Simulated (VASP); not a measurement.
# InAs in VASP: settings compared

The runs below take InAs through relaxation of cell and atoms, with LDA, PBE.

Program: VASP 6.6.1. These are calculated values, not measurements. Logs are shortened: lines on timing, memory, paths and dates and some standing lists are left out, and cuts for length are marked.

## 1. The cell of the first run

The cell holds a slab with vacuum, 2 atoms: a = 4.359 Å, b = 4.359 Å, c = 24.600 Å, α = 90.00°, β = 90.00°, γ = 120.00°.

## 2. Relaxation of cell and atoms, LDA

INCAR reads:

```
ALGO = Normal
DIPOL = 0.5 0.5 0.333
EDIFF = 1E-7
EDIFFG = -0.005
ENCUT = 500
GGA = CA
GGA_COMPAT = False
IBRION = 2
IDIPOL = 3
ISIF = 3
ISMEAR = -1
LASPH = True
LCHARG = False
LDIPOL = True
LREAL = False
LWAVE = False
NELM = 120
NELMDL = -8
NELMIN = 4
NSW = 80
PREC = Accurate
SIGMA = 0.02
```

KPOINTS reads:

```
k-points
0
Gamma
  6 6 1
```

POSCAR reads:

```
InAs
1.0
    4.3591146256      0.0000000000      0.0000000000
   -2.1795573128      3.7751040038      0.0000000000
    0.0000000000      0.0000000000     24.6000000000
In As
1 1
Direct
    0.3333333333      0.6666666667      0.3198553833
    0.6666666667      0.3333333333      0.3468112833
```

Potentials or basis: VASP PAW LDA potentials, release 64 (In_d, As).

Run with:

```console
> cat potpaw_LDA.64/In_d/POTCAR potpaw_LDA.64/As/POTCAR > POTCAR
> mpirun -np 1 vasp_std > vasp.out
```

OUTCAR:

```text
EDIFF = 1E-7
   EDIFFG = -0.005
   ENCUT = 500
   GGA = CA
   IBRION = 2
   ISIF = 3
   ISMEAR = -1
   LASPH = True
   LREAL = False
   NELM = 120
   NELMDL = -8
   NELMIN = 4
   NSW = 80
   PREC = Accurate

 ion  position               nearest neighbor table
   1  0.333  0.667  0.320-   2 2.60   2 2.60   2 2.60
   2  0.667  0.333  0.347-   1 2.60   1 2.60   1 2.60

  LATTYP: Found a hexagonal cell.
 ALAT       =     4.3591146256
 C/A-ratio  =     5.6433478155

  Lattice vectors:

 A1 = (   4.3591146256,   0.0000000000,   0.0000000000)
 A2 = (  -2.1795573128,   3.7751040038,   0.0000000000)
 A3 = (   0.0000000000,   0.0000000000,  24.6000000000)

Analysis of symmetry for initial positions (statically):
=====================================================================
 Subroutine PRICEL returns:
 Original cell was already a primitive cell.

 Routine SETGRP: Setting up the symmetry group for a
 hexagonal supercell.

 Subroutine GETGRP returns: Found  6 space group operations
 (whereof  6 operations were pure point group operations)
 out of a pool of 24 trial point group operations.

The static configuration has the point symmetry C_3v.

Analysis of symmetry for dynamics (positions and initial velocities):
=====================================================================
 Subroutine PRICEL returns:
 Original cell was already a primitive cell.

 Routine SETGRP: Setting up the symmetry group for a
 hexagonal supercell.

 Subroutine GETGRP returns: Found  6 space group operations
 (whereof  6 operations were pure point group operations)
 out of a pool of 24 trial point group operations.

The dynamic configuration has the point symmetry C_3v.

 Subroutine INISYM returns: Found  6 space group operations
 (whereof  6 operations are pure point group operations),
 and found     1 'primitive' translations

----------------------------------------------------------------------------------------

                                     Primitive cell

  volume of cell :     404.8203

  direct lattice vectors                    reciprocal lattice vectors
     4.359114626  0.000000000  0.000000000     0.229404383  0.132446682  0.000000000
    -2.179557313  3.775104004  0.000000000     0.000000000  0.264893364  0.000000000
     0.000000000  0.000000000 24.600000000     0.000000000  0.000000000  0.040650407

  length of vectors
     4.359114626  4.359114626 24.600000000     0.264893364  0.264893364  0.040650407

  position of ions in fractional coordinates (direct lattice)
     0.333333333  0.666666667  0.319855383
     0.666666667  0.333333333  0.346811283

  ion indices of the primitive-cell ions
   primitive index   ion index
                 1           1
                 2           2

----------------------------------------------------------------------------------------

 KPOINTS: k-points

Automatic generation of k-mesh.
 Grid dimensions read from file:
 generate k-points for:    6    6    1

 Generating k-lattice:

  Cartesian coordinates                     Fractional coordinates (reciprocal lattice)
     0.038234064  0.022074447  0.000000000     0.166666667  0.000000000  0.000000000
     0.000000000  0.044148894  0.000000000     0.000000000  0.166666667  0.000000000
     0.000000000  0.000000000  0.040650407     0.000000000  0.000000000  1.000000000

  Length of vectors
     0.044148894  0.044148894  0.040650407

  Shift w.r.t. Gamma in fractional coordinates (k-lattice)
     0.000000000  0.000000000  0.000000000

 Subroutine IBZKPT returns following result:
 ===========================================

 Found      7 irreducible k-points:

 Following reciprocal coordinates:
            Coordinates               Weight
  0.000000  0.000000  0.000000      1.000000
  0.166667 -0.000000  0.000000      6.000000
  0.333333  0.000000  0.000000      6.000000
  0.500000 -0.000000  0.000000      3.000000
  0.166667  0.166667  0.000000      6.000000
  0.333333  0.166667  0.000000     12.000000
  0.333333  0.333333  0.000000      2.000000
   k-points           NKPTS =      7   k-points in BZ     NKDIM =      7   number of bands    NBANDS=     13
   number of dos      NEDOS =    301   number of ions     NIONS =      2
   total plane-waves  NPLWV = 184320
   dimension x,y,z NGX =    32 NGY =   32 NGZ =  180
   dimension x,y,z NGXF=    64 NGYF=   64 NGZF=  360
   ions per type =               1   1
   NGX,Y,Z   is equivalent  to a cutoff of  12.20, 12.20, 12.16 a.u.
   NGXF,Y,Z  is equivalent  to a cutoff of  24.41, 24.41, 24.33 a.u.
 SYSTEM =  unknown system
   PREC   = accura    normal or accurate (medium, high low for compatibility)
   ISTART =      0    job   : 0-new  1-cont  2-samecut
   ICHARG =      2    charge: 1-file 2-atom 10-const
   ISPIN  =      1    spin polarized calculation?
   LNONCOLLINEAR =      F non collinear calculations
   LSORBIT =      F    spin-orbit coupling
   LASPH  =      T    aspherical Exc in radial PAW
   ENCUT  =  500.0 eV  36.75 Ry    6.06 a.u.   7.95  7.95 44.85*2*pi/ulx,y,z
   NELM   =    120;   NELMIN=  4; NELMDL= -8     # of ELM steps
   EDIFF  = 0.1E-06   stopping-criterion for ELM
   LREAL  =      F    real-space projection
   EDIFFG = -.5E-02   stopping-criterion for IOM
   NSW    =     80    number of steps for IOM
   IBRION =      2    ionic relax: 0-MD 1-quasi-New 2-CG
   NFREE  =      1    steps in history (QN), initial steepest desc. (CG)
   ISIF   =      3    stress and relaxation
   ISYM   =      2    0-nonsym 1-usesym 2-fastsym
   POTIM  = 0.5000    time-step for ionic-motion
   TEBEG  =    0.0;   TEEND  =   0.0 temperature during run
   PSTRESS=    0.0 pullay stress
   NELECT =      18.0000    total number of electrons
   NUPDOWN=      -1.0000    fix difference up-down
   EMIN   =  10.00;   EMAX   =-10.00  energy-range for DOS
   EFERMI =   0.00;   METHOD = LEGACY
   ISMEAR =    -1;   SIGMA  =   0.02  broadening in eV -4-tet -1-fermi 0-gaus
   EFERMI_NEDOS =   21; number of points for ismear=-14 and -15
   IALGO  =     38    algorithm
   IMIX   =      4    mixing-type and parameters
     AMIX     =   0.40;   BMIX     =  1.00
     AMIX_MAG =   1.60;   BMIX_MAG =  1.00
  volume/ion in A,a.u.               =     202.41      1365.93
  Fermi-wavevector in a.u.,A,eV,Ry     =   0.579978  1.096000  4.576653  0.336375
  Thomas-Fermi vector in A             =   1.623901
   LORBIT       =      0    0 simple, 1 ext, 2 COOP (PROOUT), +10 PAW based schemes
   GGA     = CA    functional components
   LHFCALC =     F    Hartree Fock is set to
   AEXX    =    0.0000 exact exchange contribution
   IVDW    =     0    specifies the selected vdW correction
   LEPSILON=     F    determine dielectric tensor
   LRPA    =     F    only Hartree local field effects (RPA)
 conjugate gradient relaxation of ions
 non-spin polarized calculation
  energy-cutoff  :      500.00
  volume of cell :      404.82
 maximum number of plane-waves:     10314
 NGX is ok and might be reduce to    32
   NGX = 15   NGY = 15   NGZ = 89

--------------------------------------- Ionic step        1  -------------------------------------------

 number of electron      17.9999992 magnetization

 Free energy of the ion-electron system (eV)
  ---------------------------------------------------
  ext. energy  EPLUGINS =         0.00000000
  ---------------------------------------------------
  free energy    TOTEN  =        -7.89934960 eV

  energy without entropy =       -7.89934959  energy(sigma->0) =       -7.89934959

------------------------ aborting loop because EDIFF is reached ----------------------------------------

  FORCE on cell =-STRESS in cart. coord.  units (eV):
  Direction    XX          YY          ZZ          XY          YZ          ZX
  --------------------------------------------------------------------------------------
  -------------------------------------------------------------------------------------
  Total       -1.5990904     -1.5990904     -0.1677069     -0.0000000      0.0000000      0.0000000
  in kB       -6.3287985     -6.3287985     -0.6637417     -0.0000000      0.0000000      0.0000000
  external PRESSURE =      -4.4404463 kB  Pullay stress =       0.0000000 kB
[... 89 lines left out ...]
  FREE ENERGIE OF THE ION-ELECTRON SYSTEM (eV)
  ---------------------------------------------------
  free  energy   TOTEN  =        -7.9420481965 eV

  energy  without entropy=       -7.9420481965  energy(sigma->0) =       -7.94204820

[... ionic steps 4 to 7 ...]

--------------------------------------- Ionic step        8  -------------------------------------------

 number of electron      18.0000006 magnetization

 dipolmoment           0.000000      0.000000      0.074105 electrons x Angstroem

------------------------ aborting loop because EDIFF is reached ----------------------------------------

  FORCE on cell =-STRESS in cart. coord.  units (eV):
  Direction    XX          YY          ZZ          XY          YZ          ZX
  --------------------------------------------------------------------------------------
  -------------------------------------------------------------------------------------
  Total        0.0345264      0.0345264     -0.0059033     -0.0000000     -0.0000000     -0.0000000
  in kB        0.1442750      0.1442750     -0.0246680     -0.0000000     -0.0000000     -0.0000000
  external PRESSURE =       0.0879607 kB  Pullay stress =       0.0000000 kB
[... 57 lines left out ...]
  energy  without entropy=       -7.9425693998  energy(sigma->0) =       -7.94256940

--------------------------------------- Ionic step       10  -------------------------------------------

 number of electron      18.0000006 magnetization

 dipolmoment           0.000000     -0.000000      0.074137 electrons x Angstroem

 Free energy of the ion-electron system (eV)
  ---------------------------------------------------
  ext. energy  EPLUGINS =         0.00000000
  ---------------------------------------------------
  free energy    TOTEN  =        -7.94262481 eV

  energy without entropy =       -7.94262481  energy(sigma->0) =       -7.94262481

 E-fermi :  -3.5108     XC(G=0):  -1.8688

 val. band max:       -3.9428366597   @ k =   0.0000   0.0000   0.0000
 cond. band min:      -3.1036894498   @ k =   0.0000   0.0000   0.0000
 fundamental gap:      0.8391472099
 Fermi energy:        -3.5108081304

 k-point     1 :       0.0000    0.0000    0.0000
  band No.  band energies     occupation
      1     -18.0596      2.00000
      2     -17.9430      2.00000
      3     -17.9430      2.00000
      4     -17.8374      2.00000
      5     -17.8374      2.00000
      6     -14.5939      2.00000
      7      -6.2658      2.00000
      8      -3.9428      2.00000
      9      -3.9428      2.00000
     10      -3.1037      0.00000
     11      -0.6252      0.00000
     12       1.0218      0.00000
     13       1.0891      0.00000
[... 81 lines left out ...]
 k-point     7 :       0.3333    0.3333    0.0000
  band No.  band energies     occupation
      1     -18.0848      2.00000
      2     -17.9257      2.00000
      3     -17.9139      2.00000
      4     -17.8473      2.00000
      5     -17.8158      2.00000
      6     -13.1784      2.00000
      7      -9.2084      2.00000
      8      -6.7715      2.00000
      9      -3.9846      2.00000
     10      -2.1577      0.00000
     11       1.1589      0.00000
     12       1.9050      0.00000
     13       2.4633      0.00000

------------------------ aborting loop because EDIFF is reached ----------------------------------------

 vacuum level on the upper side and lower side of the slab       (xc-potential included)         0.411        -0.424

  FORCE on cell =-STRESS in cart. coord.  units (eV):
  Direction    XX          YY          ZZ          XY          YZ          ZX
  --------------------------------------------------------------------------------------
  -------------------------------------------------------------------------------------
  Total       -0.0037759     -0.0037759     -0.0085272      0.0000000      0.0000000      0.0000000
  in kB       -0.0157634     -0.0157634     -0.0355993      0.0000000      0.0000000      0.0000000
  external PRESSURE =      -0.0223754 kB  Pullay stress =       0.0000000 kB

 VOLUME and BASIS-vectors are now :
 -----------------------------------------------------------------------------
  energy-cutoff  :      500.00
  volume of cell :      383.77
      direct lattice vectors                 reciprocal lattice vectors
     4.259593794 -0.000000000  0.000000000     0.234764170  0.135541157 -0.000000000
    -2.129796897  3.688916436  0.000000000     0.000000000  0.271082313  0.000000000
     0.000000000 -0.000000000 24.423508718    -0.000000000 -0.000000000  0.040944158
[... 8 lines left out ...]
  FREE ENERGIE OF THE ION-ELECTRON SYSTEM (eV)
  ---------------------------------------------------
  free  energy   TOTEN  =        -7.9426248090 eV

  energy  without entropy=       -7.9426248089  energy(sigma->0) =       -7.94262481

 reached required accuracy - stopping structural energy minimisation

 vacuum level on the upper side and lower side of the slab         1.739         0.885
```

Run time: 5.2 min. Hardware: 1 thread of Intel Xeon (Emerald Rapids), shared host; peak memory 0.37 GiB.

Results:

* Free energy: -7.9426 eV
* Relaxed cell: a = 4.260 Å, b = 4.260 Å, c = 24.424 Å, α = 90.00°, β = 90.00°, γ = 120.00°
* Space group after relaxing (to 0.1 Å): P3m1 (No. 156)
* Energy gained by relaxing: 21.6 meV/atom
* Ionic steps: 10
* Band gap on the k mesh: 0.84 eV

Step by step:
```csv
step,energy change (eV),largest force (eV/Å),pressure (GPa),volume (Å³)
1,0.0000,0.2394,-0.44,404.82
2,-0.0253,0.1014,0.34,372.68
3,-0.0427,0.0466,0.00,384.52
4,-0.0427,0.0420,0.01,384.12
5,-0.0429,0.0318,0.01,383.98
6,-0.0432,0.0097,0.01,383.66
7,-0.0431,0.0325,0.01,383.01
8,-0.0433,0.0061,0.01,383.42
9,-0.0432,0.0052,-0.02,384.37
10,-0.0433,0.0020,0.00,383.77
```

Final structure:
```cif
data_structure
_symmetry_space_group_name_H-M 'P 1'
_symmetry_Int_Tables_number 1
_cell_length_a 4.2596
_cell_length_b 4.2596
_cell_length_c 24.4235
_cell_angle_alpha 90.000
_cell_angle_beta 90.000
_cell_angle_gamma 120.000
_cell_volume 383.77
loop_
_atom_site_label
_atom_site_type_symbol
_atom_site_fract_x
_atom_site_fract_y
_atom_site_fract_z
_atom_site_occupancy
In1 In 0.33333 0.66667 0.32056 1
As1 As 0.66667 0.33333 0.34611 1
```

Levels at points of the mesh, in eV from the valence-band top:
```
           k point  band 6  band 7  band 8  band 9  band 10  band 11  band 12  band 13
(0.00, 0.00, 0.00)  -10.65   -2.32    0.00    0.00     0.84     3.32     4.96     5.03
(0.50, 0.00, 0.00)   -9.45   -5.28   -1.36   -0.49     1.73     2.64     5.92     6.77
```

Caveat: the relaxation moved the vacuum too, so the length across it says nothing of the material; spin-orbit coupling is left out, which moves the levels of the heavy elements.

## 3. Relaxation of cell and atoms, PBE

This run uses another cell than the first one.

INCAR reads:

```
ALGO     = Normal         # electronic algorithm
DIPOL    = 0.5 0.5 0.512
EDIFF    = 1E-7           # SCF threshold, eV
EDIFFG   = -0.005         # ionic threshold
ENCUT    = 500            # plane-wave cutoff, eV
GGA      = PE             # functional
GGA_COMPAT= F            
IBRION   = 2              # ionic algorithm
IDIPOL   = 3            
ISIF     = 3              # what is computed and relaxed
ISMEAR   = -1             # smearing method
LASPH    = T              # aspherical terms in the spheres
LCHARG   = F              # write CHGCAR
LDIPOL   = T            
LREAL    = F              # projectors in reciprocal space
LWAVE    = F              # write WAVECAR
NELM     = 120            # most SCF steps
NELMDL   = -8           
NELMIN   = 4            
NSW      = 80             # ionic steps
PREC     = Accurate       # precision mode
SIGMA    = 0.02           # smearing width, eV
```

KPOINTS is that of step 2.

POSCAR reads:

```
InAs
1.0
    4.1948133209      0.0000000000      0.0000000000
   -2.0974066604      3.6328149000      0.0000000000
    0.0000000000      0.0000000000     16.0000000000
In As
1 1
Direct
    0.3333333333      0.6666666667      0.5000000000
    0.6666666667      0.3333333333      0.5250000000
```

Potentials or basis: VASP PAW PBE potentials, release 64 (In_d, As).

Run with:

```console
> cat potpaw_PBE.64/In_d/POTCAR potpaw_PBE.64/As/POTCAR > POTCAR
> mpirun -np 1 vasp_std > vasp.out
```

Wall time 6.1 min (1 thread of Intel Xeon 8481C, shared host); peak memory 0.36 GiB.

It converged, with:

```
Free energy                           : -6.9050 eV
Relaxed cell                          : a = 4.362 Å, b = 4.362 Å, c = 16.400 Å, α = 90.00°, β = 90.00°, γ = 120.00°
Space group after relaxing (to 0.1 Å) : P3m1 (No. 156)
Energy gained by relaxing             : 120.4 meV/atom
Ionic steps                           : 11
Band gap on the k mesh                : 0.79 eV
```

Step by step:
```tsv
step	energy change (eV)	largest force (eV/Å)	pressure (GPa)	volume (Å³)
1	0.0000	0.6203	1.83	243.82
2	-0.1029	0.0348	-0.81	295.50
3	-0.1965	0.2791	-0.03	271.34
4	-0.1965	0.2907	-0.01	270.78
5	-0.2049	0.2957	-0.03	270.92
6	-0.2269	0.2040	-0.04	271.33
7	-0.2373	0.1312	-0.10	272.07
8	-0.2401	0.0041	-0.07	271.82
9	-0.2402	0.0128	-0.07	271.85
10	-0.2378	0.0370	0.18	266.47
11	-0.2407	0.0012	0.00	270.21
```

Final structure:
```
In As
1.0
     4.36175    0.00000    0.00000
    -2.18087    3.77738    0.00000
     0.00000    0.00000   16.40047
In As
1 1
Direct
  0.33333 0.66667 0.49234
  0.66667 0.33333 0.53266
```

Levels at points of the mesh, in eV from the valence-band top:
```
           k point  band 5  band 6  band 7  band 8  band 9  band 10  band 11  band 12  band 13
(0.00, 0.00, 0.00)  -13.86  -10.32   -2.23    0.00    0.00     0.79     3.23     4.94     4.97
(0.50, 0.00, 0.00)  -13.82   -9.28   -4.95   -1.21   -0.42     1.72     2.74     5.79     6.62
```

Caveat: the relaxation moved the vacuum too, so the length across it says nothing of the material; semilocal functionals underestimate gaps, and a narrow one can read as zero; spin-orbit coupling is left out, which moves the levels of the heavy elements.

Refining the calculation:

A setting needs another look in one of the VASP runs behind these results (InAs, PBE, 6×6×1 mesh). ISIF = 3 relaxes the whole cell, including the vector across the vacuum. That length has no physical value to relax to, so the relaxed volume means nothing, and if the vacuum shrinks the periodic images begin to interact. Only the in-plane vectors should relax.

So the calculation was run again with this line in the INCAR, all else as before:

```
LATTICE_CONSTRAINTS = .TRUE. .TRUE. .FALSE.
```

|  | first run | second run |
| --- | --- | --- |
| length of the vector across the vacuum (Å) | 16.400 | 16.000 |
| relaxed length of the first cell vector (Å) | 4.362 | 4.362 |
| relaxed length of the second cell vector (Å) | 4.362 | 4.362 |
| gap on the k mesh (eV) | 0.79 | 0.79 |

The first run's third vector and volume are artefacts of the relaxation. The in-plane vectors agree to 0.002 Å, so those stand.

Both runs used VASP 6.6.1, the later one in a build with local bug fixes that don't change this comparison. The second took 6.9 min on one core of an Intel Xeon Platinum 8375C, on a shared host.
